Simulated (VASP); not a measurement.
The system is Pt.

```
CELL_PARAMETERS angstrom
2.72948 0.00000 0.00000
-1.36474 2.36380 0.00000
0.00000 0.00000 9.81027
ATOMIC_POSITIONS crystal
Pt 0.33333 0.66667 0.38094
Pt 0.66667 0.33333 0.88094
Pt 0.66667 0.33333 0.61906
Pt 0.33333 0.66667 0.11906
```

This isn't the form of Pt at room conditions, which is fcc.

* Program: VASP 6.6.1
* Task: relaxation of cell and atoms
* Functional: r2SCAN
* Potentials or basis: VASP PAW PBE potentials, release 64 (Pt)
* Cutoff: 600 eV
* k mesh: 9 × 9 × 2
* Occupations: gaussian, width 0.1 eV
* Spin: no spin polarisation

At the start: pressure 1.1 GPa; volume 15.82 Å³/atom.

Problem. Where does the relaxation end?

Solution. Over 6 steps the energy falls by 5.4 meV/atom and the volume is 15.90 Å³/atom (+0.5 %); space group P6_3/mmc (No. 194, to 0.1 Å) before and after.

Step by step:
```csv
step,energy change (eV),largest force (eV/Å),pressure (GPa),volume (Å³)
1,0.0000,0.0146,1.12,63.30
2,-0.0107,0.1530,-2.46,64.29
3,-0.0192,0.0979,-1.23,63.91
4,-0.0145,0.0347,2.61,63.04
5,-0.0212,0.0748,0.08,63.60
6,-0.0216,0.0125,0.06,63.60
```

Final structure:
```
CELL_PARAMETERS angstrom
2.71398 0.00000 0.00000
-1.35699 2.35038 0.00000
0.00000 0.00000 9.97057
ATOMIC_POSITIONS crystal
Pt 0.33333 0.66667 0.38051
Pt 0.66667 0.33333 0.88051
Pt 0.66667 0.33333 0.61949
Pt 0.33333 0.66667 0.11949
```

Caveat: the highest band isn't always empty, so the run may have too few bands; the PAW data sets were made with another functional, which shifts forces and pressure a little.

The r2SCAN cell relaxation behind this (4 atoms in its input) took 11 min (wall time) on one MPI rank of Intel Xeon 6975P-C (Granite Rapids). Launch command: `mpirun -np 1 vasp_std > vasp.out`. The host was shared with other jobs, which can slow a run.

A second look at the settings:

The output of the VASP run above holds a warning:

```
Your highest band is occupied at some k-points! Unless you are
performing a calculation for an insulator or semiconductor, without
unoccupied bands, you have included TOO FEW BANDS!! Please increase
the parameter NBANDS in file INCAR to ensure that the highest band
is unoccupied at all k-points. It is always recommended to include
a few unoccupied bands to accelerate the convergence of
molecular-dynamics runs (even for insulators or semiconductors),
since the presence of unoccupied bands improves wavefunction
prediction and helps to suppress 'band-crossings'.
```

With 24 bands the highest one wasn't always empty. A run without an empty band can't tell whether further states should be occupied, and if they should, its results are off.

The run was repeated with this line in the INCAR, all else as before:

```
NBANDS = 34
```

The warning no longer appears.

|  | first run | second run |
| --- | --- | --- |
| relaxed volume per atom (Å³) | 15.90 | 15.90 |
| relaxed length of the first cell vector (Å) | 2.714 | 2.714 |
| relaxed length of the third cell vector (Å) | 9.971 | 9.971 |

Here the values hardly move, which could only be known by checking.

Both runs used VASP 6.6.1, the later one in a build with local bug fixes. The second took 7.2 min on one core of an Intel Xeon 6975P-C, on a shared host.
